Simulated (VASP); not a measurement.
## GW on PbS (Galena)

Wanted: how far GW moves the Kohn-Sham levels of PbS (Galena). The cell is of the rock-salt type, one of the forms listed for this formula, which need not be the common one. The start is a cell from a database of measured crystal structures.

Main program and level: VASP 6.6.1; LDA, spin-orbit coupling; plane waves and PAW (Pb_d_GW, S_GW), in the first sound run; inputs show where later runs differ.

The database entry behind the starting cell differs from later determinations by our own check (about 0.1 % short), so it need not match the best structure at ambient conditions.

## (1) The starting structure

Symmetry: Fm-3m, No. 225, cubic system. The conventional cell has a = 5.931 Å, b = 5.931 Å, c = 5.931 Å, α = 90.00°, β = 90.00°, γ = 90.00°. Nearest to Pb lie 6 S at 2.97 Å. Nearest to S lie 6 Pb at 2.97 Å. Farther neighbours and most contacts between anions are not listed.

As a file:

```cif
data_structure
_symmetry_space_group_name_H-M 'Fm-3m'
_symmetry_Int_Tables_number 225
_cell_length_a 5.9315
_cell_length_b 5.9315
_cell_length_c 5.9315
_cell_angle_alpha 90.000
_cell_angle_beta 90.000
_cell_angle_gamma 90.000
_cell_volume 208.69
loop_
_atom_site_label
_atom_site_type_symbol
_atom_site_symmetry_multiplicity
_atom_site_Wyckoff_symbol
_atom_site_fract_x
_atom_site_fract_y
_atom_site_fract_z
_atom_site_occupancy
Pb1 Pb 4 a 0.00000 0.00000 0.00000 1
S1 S 4 b 0.50000 0.00000 0.00000 1
```

## (2) Ground state

Many-body steps start from the orbitals of a self-consistent run, here LDA. EDIFF is tight for accurate orbitals, and a narrow smearing avoids fractional occupations.

Input file INCAR:

```
SYSTEM = PbS
PREC = Accurate
ENCUT = 300
EDIFF = 1E-08
NELM = 100
ISMEAR = 0
SIGMA = 0.01
LREAL = .FALSE.
ALGO = Normal
GGA = CA
LNONCOLLINEAR = .TRUE.
MAGMOM = 0 0 0 0 0 0
NBANDS = 34
GGA_COMPAT = .FALSE.
LASPH = .TRUE.
LSORBIT = .TRUE.
LORBIT = 11
LWAVE = .TRUE.
LCHARG = .FALSE.
KPAR = 8
```

Input file POSCAR:

```
PbS
1.0
    0.0000000000      2.9657500000      2.9657500000
    2.9657500000      0.0000000000      2.9657500000
    2.9657500000      2.9657500000      0.0000000000
Pb S
1 1
Direct
    0.0000000000      0.0000000000      0.0000000000
    0.5000000000      0.5000000000      0.5000000000
```

Input file KPOINTS:

```
Automatic mesh
0
Gamma
4 4 4
0 0 0
```

PAW data sets: Pb_d_GW and S_GW (LDA family, release 64).

Started as:

```
mpirun -np 8 vasp_ncl
```

The program printed:

```text
[banner, memory and clock lines left out]
running    8 mpi-ranks, on    1 nodes
 distrk:  each k-point on    1 cores,    8 groups
 distr:  one band on    1 cores,    1 groups

 POSCAR found type information on POSCAR PbS
 POSCAR found :  2 types and       2 ions
|                                                                             |
|           W    W    AA    RRRRR   N    N  II  N    N   GGGG   !!!           |
|           W    W   A  A   R    R  NN   N  II  NN   N  G    G  !!!           |
|           W    W  A    A  R    R  N N  N  II  N N  N  G       !!!           |
|           W WW W  AAAAAA  RRRRR   N  N N  II  N  N N  G  GGG   !            |
|           WW  WW  A    A  R   R   N   NN  II  N   NN  G    G                |
|           W    W  A    A  R    R  N    N  II  N    N   GGGG   !!!           |
|                                                                             |
|     For optimal performance we recommend to set                             |
|       NCORE = 2 up to number-of-cores-per-socket                            |
|     NCORE specifies how many cores store one orbital (NPAR=cpu/NCORE).      |
|     This setting can greatly improve the performance of VASP for DFT.       |
|     The default, NCORE=1 might be grossly inefficient on modern             |
|     multi-core architectures or massively parallel machines. Do your [...]  |
|     Unfortunately you need to use the default for GW and RPA                |
|     calculations (for HF NCORE is supported but not extensively tested      |
|     yet).                                                                   |
|                                                                             |

 LDA part: xc-table for (Slater(with rela. corr.)+CA(PZ))
 , standard interpolation
 POSCAR, INCAR and KPOINTS ok, starting setup
 FFT: planning ... GRIDC
 FFT: planning ... GRID_SOFT
 FFT: planning ... GRID
 WAVECAR not read
 entering main loop
       N       E                     dE             d eps       ncg     rms          rms(c)
DAV:   1     0.152447114232E+03    0.15245E+03   -0.87154E+03   940   0.133E+03
DAV:   2    -0.267279695189E+01   -0.15512E+03   -0.14790E+03   856   0.459E+02
DAV:   3    -0.106624737027E+02   -0.79897E+01   -0.78896E+01   896   0.939E+01
DAV:   4    -0.108718812513E+02   -0.20941E+00   -0.20912E+00   928   0.130E+01
DAV:   5    -0.108816180648E+02   -0.97368E-02   -0.97352E-02   822   0.261E+00    0.251E+00
DAV:   6    -0.105088230258E+02    0.37280E+00   -0.11227E+00   904   0.104E+01    0.705E-01
DAV:   7    -0.105081301164E+02    0.69291E-03   -0.72418E-02   718   0.199E+00    0.470E-01
DAV:   8    -0.105047336215E+02    0.33965E-02   -0.15666E-02   808   0.203E+00    0.143E-01
DAV:   9    -0.105039853759E+02    0.74825E-03   -0.25462E-03   864   0.778E-01    0.368E-02
DAV:  10    -0.105040003741E+02   -0.14998E-04   -0.23146E-04   880   0.179E-01    0.260E-02
DAV:  11    -0.105040033138E+02   -0.29397E-05   -0.63337E-06   766   0.330E-02    0.748E-03
DAV:  12    -0.105040025914E+02    0.72244E-06   -0.66564E-06   816   0.434E-02    0.987E-04
DAV:  13    -0.105040026178E+02   -0.26429E-07   -0.44879E-07   758   0.528E-03    0.412E-04
DAV:  14    -0.105040026173E+02    0.49931E-09   -0.60482E-08   728   0.231E-03
   1 F= -.10504003E+02 E0= -.10504003E+02  d E =-.136450E-19  mag=    -0.0000     0.0000     0.0000
 writing wavefunctions
```

Elapsed: 8.2 s, on 8 MPI ranks of Intel Xeon 6975P-C (Granite Rapids), shared host; peak memory 1.4 GiB.

Lines that name or quote the potential files are left out of all logs, and their timing lines are given in words.

From OUTCAR (step 2):

```text
ion  position               nearest neighbor table
   1  0.000  0.000  0.000-
   2  0.500  0.500  0.500-

  LATTYP: Found a face centered cubic cell.
 ALAT       =     5.9315000000

 Subroutine GETGRP returns: Found 48 space group operations
 (whereof 48 operations were pure point group operations)

The static configuration has the point symmetry O_h .

 Found      8 irreducible k-points:

   k-points           NKPTS =      8   k-points in BZ     NKDIM =      8   number of bands    NBANDS=     34

   dimension x,y,z NGX =    24 NGY =   24 NGZ =   24
   dimension x,y,z NGXF=    48 NGYF=   48 NGZF=   48

   ENCUT  =  300.0 eV  22.05 Ry    4.70 a.u.   5.92  5.92  5.92*2*pi/ulx,y,z

   NELECT =      22.0000    total number of electrons

 k-points in reciprocal lattice and weights: Automatic mesh
   0.00000000  0.00000000  0.00000000       0.016
   0.25000000  0.00000000  0.00000000       0.125
   0.50000000  0.00000000  0.00000000       0.062
   0.25000000  0.25000000  0.00000000       0.094
   0.50000000  0.25000000  0.00000000       0.375
  -0.25000000  0.25000000  0.00000000       0.188
   0.50000000  0.50000000  0.00000000       0.047
  -0.25000000  0.50000000  0.25000000       0.094

 average (electrostatic) potential at core
       1 -52.1801       2 -91.2406

 E-fermi :   3.4107

 k-point     1 :       0.0000    0.0000    0.0000
  band No.  band energies     occupation
    ...
     18       1.0085      1.00000
     19       1.3556      1.00000
     20       1.3556      1.00000
     21       1.3556      1.00000
     22       1.3556      1.00000
     23       6.9485      0.00000
     24       6.9485      0.00000
     25       9.3512      0.00000
     26       9.3512      0.00000
     27       9.3512      0.00000
    ...

 k-point     2 :       0.2500    0.0000    0.0000
  band No.  band energies     occupation
    ...
     18       1.3144      1.00000
     19       1.4887      1.00000
     20       1.4887      1.00000
     21       2.2536      1.00000
     22       2.2536      1.00000
     23       5.1445      0.00000
     24       5.1445      0.00000
     25       6.4982      0.00000
     26       6.4982      0.00000
     27       7.1655      0.00000
    ...

 k-point     3 :       0.5000    0.0000    0.0000
  band No.  band energies     occupation
    ...
     18       1.6558      1.00000
     19       1.6776      1.00000
     20       1.6776      1.00000
     21       3.3470      1.00000
     22       3.3470      1.00000
     23       3.4722      0.00000
     24       3.4722      0.00000
     25       4.9947      0.00000
     26       4.9947      0.00000
     27       5.9042      0.00000
    ...

  Total       -1.5828801     -1.5828801     -1.5828801      0.0000000      0.0000000      0.0000000
  in kB      -48.6099280    -48.6099280    -48.6099280      0.0000000      0.0000000      0.0000000
  external PRESSURE =     -48.6099280 kB  Pullay stress =       0.0000000 kB

  energy-cutoff  :      300.00
  volume of cell :       52.17
      direct lattice vectors                 reciprocal lattice vectors
     0.000000000  2.965750000  2.965750000    -0.168591419  0.168591419  0.168591419
     2.965750000  0.000000000  2.965750000     0.168591419 -0.168591419  0.168591419
     2.965750000  2.965750000  0.000000000     0.168591419  0.168591419 -0.168591419

 POSITION                                       TOTAL-FORCE (eV/Angst)
 -----------------------------------------------------------------------------------
      0.00000      0.00000      0.00000        -0.000000      0.000000      0.000000
      2.96575      2.96575      2.96575         0.000000     -0.000000     -0.000000
 -----------------------------------------------------------------------------------
    total drift:                                0.000000     -0.000000     -0.000000

  FREE ENERGIE OF THE ION-ELECTRON SYSTEM (eV)
  ---------------------------------------------------
  free  energy   TOTEN  =       -10.5040026173 eV

  energy  without entropy=      -10.5040026173  energy(sigma->0) =      -10.50400262

 Spin-Orbit-Coupling matrix elements
 Ion:    1  E_soc:     -1.2037130
 Ion:    2  E_soc:     -0.0038321

 total charge
# of ion       s       p       d       f       tot
--------------------------------------------------
    1        3.452   0.575   9.850   0.018  13.895
    2        1.368   2.251   0.020   0.000   3.638
--------------------------------------------------
tot          4.820   2.826   9.870   0.018  17.533

 magnetization (x)
# of ion       s       p       d       f       tot
--------------------------------------------------
    1       -0.000   0.000   0.000   0.000  -0.000
    2        0.000  -0.000  -0.000   0.000   0.000
--------------------------------------------------
tot          0.000  -0.000  -0.000   0.000   0.000

 magnetization (y)
# of ion       s       p       d       f       tot
--------------------------------------------------
    1        0.000   0.000   0.000   0.000   0.000
    2        0.000   0.000  -0.000   0.000   0.000
--------------------------------------------------
tot          0.000   0.000  -0.000   0.000   0.000

 magnetization (z)
# of ion       s       p       d       f       tot
--------------------------------------------------
    1       -0.000  -0.000   0.000   0.000  -0.000
    2       -0.000  -0.000  -0.000   0.000  -0.000
--------------------------------------------------
tot         -0.000  -0.000  -0.000   0.000  -0.000

[... 3 further parts left out ...]
```

The gap is read on the k-mesh alone, so it is an upper bound where the band edges lie off the mesh, and a coarse mesh can show a gap where there is none. LASPH is on here and off in scalar runs of this session, so a comparison with those holds both changes. VASP adds spin-orbit coupling inside the spheres on scalar-relativistic partial waves, which describe the 6p1/2 states imperfectly, so such gaps can be off by a tenth of an eV or more.

A gap read on the k-mesh alone can miss the band edges.

This step gave:

| Quantity | Value |
| --- | --- |
| free energy (TOTEN) | -10.50 eV |
| Fermi energy | 3.411 eV |
| pressure | -4.861 GPa |
| gap on the k-mesh | 0.1252 eV |
| least direct gap on the k-mesh | 0.1252 eV |

The spin moment in the PAW sphere vanishes on all atoms.

On-site spin-orbit energy by atom:

| atom | on-site spin-orbit energy (eV) |
| --- | --- |
| Pb1 | -1.20 |
| S2 | 0.00 |

The cell has a gap of 0.125 eV on this mesh and a pressure of -4.9 GPa, which holds the misfit of the given cell and coordinates with this functional, and any error of cutoff, mesh and data sets.

## (3) Empty bands, SOC yes, program vasp ncl

ALGO = Exact makes the empty bands from the converged ground state in one step. LOPTICS writes the k-derivatives of the orbitals (WAVEDER), which give the long-wavelength limit of the screening.

Input file INCAR:

```
SYSTEM = PbS
PREC = Accurate
ENCUT = 300
ISMEAR = 0
SIGMA = 0.01
LREAL = .FALSE.
GGA = CA
LNONCOLLINEAR = .TRUE.
MAGMOM = 0 0 0 0 0 0
NBANDS = 312
GGA_COMPAT = .FALSE.
LASPH = .TRUE.
LSORBIT = .TRUE.
ALGO = Exact
NELM = 1
LWAVE = .TRUE.
LCHARG = .FALSE.
LOPTICS = .TRUE.
NEDOS = 1000
CSHIFT = 0.1
```

POSCAR is that of step 2.

KPOINTS is that of step 2.

Started as:

```
mpirun -np 8 vasp_ncl
```

The program printed:

```text
[banner, memory and clock lines left out]
running    8 mpi-ranks, on    1 nodes
 distrk:  each k-point on    8 cores,    1 groups
 distr:  one band on    1 cores,    8 groups

 POSCAR found type information on POSCAR PbS
 POSCAR found :  2 types and       2 ions
 [... a notice as in an earlier step ...]

 LDA part: xc-table for (Slater(with rela. corr.)+CA(PZ))
 , standard interpolation
 found WAVECAR, reading the header
  number of bands has changed, file:    34 present:   312
  trying to continue reading WAVECAR, but it might fail
 POSCAR, INCAR and KPOINTS ok, starting setup
 FFT: planning ... GRIDC
 FFT: planning ... GRID_SOFT
 FFT: planning ... GRID
 reading WAVECAR
 random initialization beyond band           34
 the WAVECAR file was read successfully
 initial charge from wavefunction
 entering main loop
       N       E                     dE             d eps       ncg     rms          rms(c)
DIA:   1    -0.105040026197E+02   -0.10504E+02    0.00000E+00     0   0.000E+00
   1 F= -.10504003E+02 E0= -.10504003E+02  d E =-.863760E-20  mag=     0.0000    -0.0000     0.0000
 writing wavefunctions
 optical routines
 imaginary and real dielectric function
 recalculating local potential from charge density
 direction            1
 direction            2
 direction            3
```

It took 9.4 s on 8 MPI ranks; peak memory 1.4 GiB.

OUTCAR, selected parts (step 3):

```text
The static configuration has the point symmetry O_h .

 Found      8 irreducible k-points:

   k-points           NKPTS =      8   k-points in BZ     NKDIM =      8   number of bands    NBANDS=    312

   NELECT =      22.0000    total number of electrons

 E-fermi :   3.4090

 k-point     1 :       0.0000    0.0000    0.0000
  band No.  band energies     occupation
    ...
     18       1.0084      1.00000
     19       1.3555      1.00000
     20       1.3555      1.00000
     21       1.3555      1.00000
     22       1.3555      1.00000
     23       6.9485      0.00000
     24       6.9485      0.00000
     25       9.3512      0.00000
     26       9.3512      0.00000
     27       9.3512      0.00000
    ...

 k-point     2 :       0.2500    0.0000    0.0000
  band No.  band energies     occupation
    ...
     18       1.3143      1.00000
     19       1.4886      1.00000
     20       1.4886      1.00000
     21       2.2535      1.00000
     22       2.2535      1.00000
     23       5.1445      0.00000
     24       5.1445      0.00000
     25       6.4982      0.00000
     26       6.4982      0.00000
     27       7.1655      0.00000
    ...

  Total       -1.5827905     -1.5827905     -1.5827905      0.0000000      0.0000000      0.0000000
  in kB      -48.6071788    -48.6071788    -48.6071788      0.0000000      0.0000000      0.0000000
  external PRESSURE =     -48.6071788 kB  Pullay stress =       0.0000000 kB

 POSITION                                       TOTAL-FORCE (eV/Angst)
 -----------------------------------------------------------------------------------
      0.00000      0.00000      0.00000         0.000000      0.000000      0.000000
      2.96575      2.96575      2.96575         0.000000     -0.000000      0.000000
 -----------------------------------------------------------------------------------
    total drift:                                0.000000     -0.000000     -0.000000

  FREE ENERGIE OF THE ION-ELECTRON SYSTEM (eV)
  ---------------------------------------------------
  free  energy   TOTEN  =       -10.5040026197 eV

  energy  without entropy=      -10.5040026197  energy(sigma->0) =      -10.50400262

 plasma frequency squared (from intraband transitions) (eV^2)
  --------------------------------------------------------------------------------------
       0.000       0.000      -0.000
       0.000       0.000       0.000
      -0.000       0.000       0.000

 Spin-Orbit-Coupling matrix elements
 Ion:    1  E_soc:     -1.2036930
 Ion:    2  E_soc:     -0.0038322

[... 7 parts as in an earlier step ...]

[... 5 further parts left out ...]
```

Numbers from this step:

```
gap on the k-mesh              : 0.1251 eV
least direct gap on the k-mesh : 0.1251 eV
```

WAVECAR now holds 312 bands for 22 electrons. Its independent-particle dielectric tensor has xx, yy, zz = 14.7, 14.7, 14.7 on this mesh. It isn't tested for convergence in mesh or bands and lacks local fields, and at a small direct gap a coarse mesh makes it too large, which overscreens the GW step.

(Continued in part 2 of 3.)

[Lines on the potential files, build, host, timing and source positions are cut from VASP's logs without a mark.]

[Logs are printed without paths, hosts, clocks, repeated set-up lines and the standing remarks that a program may print on its own settings, such as how far it seeks lower states.]

[Hosts, paths, dates, database ids (printed as entryN), source tags and the programs' standing remarks are cut or masked in the printed files.]

[Pressures printed for these runs are not shown converged in the cutoff: they can be off by several GPa and have the wrong sign.]

[In band tables of VASP the shares of atoms and orbitals are scaled to a sum of 1 inside the atoms' spheres.]
